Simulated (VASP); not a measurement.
Sm3O: relaxation of cell and atoms with PBE

Sm3O:

```
CELL_PARAMETERS angstrom
-2.50435 2.50435 4.88016
2.50435 -2.50435 4.88016
2.50435 2.50435 -4.88016
ATOMIC_POSITIONS crystal
Sm 0.75000 0.25000 0.50000
Sm 0.25000 0.75000 0.50000
Sm 0.50000 0.50000 0.00000
O 0.00000 0.00000 0.00000
```

The cell was generated, and may not be a known phase.

| Item | Value |
| --- | --- |
| Program | VASP 6.6.1 |
| Task | relaxation of cell and atoms |
| Functional | PBE |
| Potentials or basis | VASP PAW PBE potentials, release 64 (Sm_3, O), 4f in core |
| Cutoff | 600 eV |
| k mesh | 6 × 6 × 6 |
| Occupations | gaussian, width 0.1 eV |
| Spin | no spin polarisation |
| Dipole correction | no |
| Further INCAR settings | ALGO = Normal; EDIFF = 1e-07; IBRION = 2; EDIFFG = -0.04; NSW = 90; ISIF = 3 |

```
Relaxed volume                        : 25.96 Å³/atom
Relaxed cell                          : a = 7.046 Å, b = 7.046 Å, c = 7.046 Å, α = 146.91°, β = 146.91°, γ = 47.50°
Space group after relaxing (to 0.1 Å) : I4/mmm (No. 139)
Energy gained by relaxing             : 283.8 meV/atom
Ionic steps                           : 13
Pressure after relaxing               : 0.1 GPa
```

Step by step:
```tsv
step	energy change (eV)	largest force (eV/Å)	pressure (GPa)	volume (Å³)
1	0.0000	0.0000	-5.46	122.43
2	-0.5667	0.0000	-2.22	104.77
3	-0.6719	0.0000	0.71	96.56
4	-0.6733	0.0000	1.18	95.54
5	-0.7712	0.0000	1.27	95.74
6	-0.8838	0.0000	1.86	95.57
7	-0.9574	0.0000	5.45	92.72
8	-1.0359	0.0000	4.03	95.63
9	-1.0669	0.0000	1.73	101.77
10	-1.0750	0.0000	2.42	99.81
11	-1.1078	0.0000	1.59	101.08
12	-1.1344	0.0000	0.35	103.38
13	-1.1354	0.0000	0.13	103.85
```

Final structure:
```yaml
crystal:
  lattice:
    - [-2.00648, 2.00648, 6.44896]
    - [2.00648, -2.00648, 6.44896]
    - [2.00648, 2.00648, -6.44896]
  atoms:
    - { symbol: Sm, position: [0.75000, 0.25000, 0.50000] }
    - { symbol: Sm, position: [0.25000, 0.75000, 0.50000] }
    - { symbol: Sm, position: [0.50000, 0.50000, 0.00000] }
    - { symbol: O, position: [0.00000, 0.00000, 0.00000] }
```

Levels at points of the mesh, in eV from the Fermi level:
| k point | band 16 | band 17 | band 18 | band 19 | band 20 | band 21 | band 22 | band 23 |
| --- | --- | --- | --- | --- | --- | --- | --- | --- |
| (0.00, 0.00, 0.00) | -2.84 | -2.84 | -2.79 | -1.41 | -1.18 | -0.06 | 0.55 | 0.55 |
| (0.50, 0.00, 0.00) | -3.38 | -1.12 | -0.11 | 0.34 | 0.56 | 0.93 | 1.30 | 1.39 |
| (0.50, 0.50, 0.00) | -3.03 | -2.09 | -0.99 | -0.82 | -0.11 | 0.15 | 0.58 | 1.55 |
| (0.50, 0.50, 0.50) | -2.80 | -2.80 | -1.96 | -1.41 | -0.65 | -0.37 | -0.21 | -0.21 |

Run time: 17 min on 1 thread of Intel(R) Xeon(R) Platinum 8488C (Sapphire Rapids), on a shared host, peak memory 0.42 GiB.

Caveat: the volume moved by over 15 % at a fixed basis, so the end points are rough; the highest band isn't always empty, so the run may have too few bands; spin-orbit coupling is left out, which moves the levels of the heavy elements; the 4f electrons are frozen in the core, so they carry no moment and show no levels; the run has no spin polarisation. Spin polarisation is off, so any magnetic state and its effect on volume and gap are missing.

Checking the settings:

The output of the VASP run above holds a warning:

```
Your highest band is occupied at some k-points! Unless you are
performing a calculation for an insulator or semiconductor, without
unoccupied bands, you have included TOO FEW BANDS!! Please increase
the parameter NBANDS in file INCAR to ensure that the highest band
is unoccupied at all k-points. It is always recommended to include
a few unoccupied bands to accelerate the convergence of
molecular-dynamics runs (even for insulators or semiconductors),
since the presence of unoccupied bands improves wavefunction
prediction and helps to suppress 'band-crossings'.
```

With 23 bands the highest one wasn't always empty. A run without an empty band can't tell whether further states should be occupied, and if they should, its results are off.

The run was repeated with this line in the INCAR, all else as before:

```
NBANDS = 33
```

The warning no longer appears.

|  | first run | second run |
| --- | --- | --- |
| relaxed volume per atom (Å³) | 25.96 | 25.96 |
| relaxed length of the first cell vector (Å) | 7.046 | 7.046 |

Here the values hardly move, which could only be known by checking.

Both runs used VASP 6.6.1, the later one in a build with local bug fixes. The second took 18 min on one core of an Intel Xeon 6975P-C, on a shared host.

Launch command:

```sh
cat potpaw_PBE.64/Sm_3/POTCAR potpaw_PBE.64/O/POTCAR > POTCAR
mpirun -np 1 vasp_std > vasp.out
```
